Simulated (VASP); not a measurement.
Crystal: Nb3B5.

```
CELL_PARAMETERS angstrom
5.30859 -0.02299 0.03353
-2.67420 4.61491 0.00541
0.01993 0.01522 3.16440
ATOMIC_POSITIONS crystal
Nb 0.00057 0.68776 0.02491
Nb 0.33274 0.34041 0.00788
Nb 0.66797 0.97423 0.99787
B 0.65084 0.32043 0.49413
B 0.34704 0.68321 0.47625
B 0.99916 0.35210 0.50344
B 0.34004 0.99834 0.48071
B 0.66121 0.66247 0.49211
```

The cell was built by a generator and needn't be a form met in nature.

* Program: VASP 6.6.1
* Task: relaxation of cell and atoms
* Functional: PBE
* Potentials or basis: VASP PAW PBE potentials, release 64 (Nb_sv, B)
* Cutoff: 520 eV
* k mesh: 5 × 5 × 7
* Occupations: gaussian, width 0.15 eV
* Spin: no spin polarisation

At the start: pressure 18.1 GPa; volume 9.67 Å³/atom.

Where does the relaxation end?

Over 11 steps the energy falls by 106.1 meV/atom and the volume is 10.17 Å³/atom (+5.2 %); space group P-62m (No. 189, to 0.05 Å).

Step by step:
```csv
step,energy change (eV),largest force (eV/Å),pressure (GPa),volume (Å³)
1,0.0000,3.9478,18.14,77.32
2,-0.0527,1.1860,-22.52,90.21
3,-0.7164,0.8546,-6.25,83.35
4,-0.7172,0.9092,-5.53,83.15
5,-0.8246,0.4123,2.86,80.50
6,-0.8297,0.3316,1.35,80.95
7,-0.8455,0.1612,-0.44,81.45
8,-0.8457,0.1499,-0.57,81.50
9,-0.8484,0.0561,0.30,81.20
10,-0.8484,0.0568,0.32,81.19
11,-0.8489,0.0232,-0.09,81.34
```

Final structure:
```
CELL_PARAMETERS angstrom
5.40904 0.00019 -0.00034
-2.70427 4.68347 0.00037
-0.00022 0.00022 3.21076
ATOMIC_POSITIONS crystal
Nb 0.99989 0.67839 0.99723
Nb 0.32387 0.32624 0.99723
Nb 0.67597 0.00237 0.99728
B 0.66666 0.33577 0.49703
B 0.33342 0.66920 0.49722
B 0.00006 0.34713 0.49716
B 0.34459 0.00223 0.49694
B 0.65511 0.65763 0.49720
```

The PBE cell relaxation behind this (8 atoms in its input) took 11 min (wall time) on 4 MPI ranks of AMD EPYC 7R43 (Zen 3). Launch command: `mpirun -np 4 vasp_std > vasp.out`. The host was shared with other jobs, which can slow a run.

A second look at the settings:

The output of the VASP run above holds a warning:

```
You have a (more or less) 'small supercell' and for smaller cells
it is recommended to use the reciprocal-space projection scheme!
The real-space optimization is not efficient for small cells and it
is also less accurate ...
Therefore, set LREAL=.FALSE. in the INCAR file.
```

LREAL = Auto evaluates the projectors on a real-space grid. That approximation is meant to save time in large cells, and LREAL = .FALSE. avoids its error.

The run was repeated with this line in the INCAR, all else as before:

```
LREAL = .FALSE.
```

The warning no longer appears.

|  | first run | second run |
| --- | --- | --- |
| relaxed volume per atom (Å³) | 10.17 | 10.17 |
| relaxed length of the first cell vector (Å) | 5.409 | 5.410 |
| relaxed length of the third cell vector (Å) | 3.211 | 3.211 |

Here the values hardly move, which could only be known by checking.

Both runs used VASP 6.6.1, the later one in a build with local bug fixes. The second took 20 min on one core of an Intel Xeon Platinum 8375C, on a shared host.
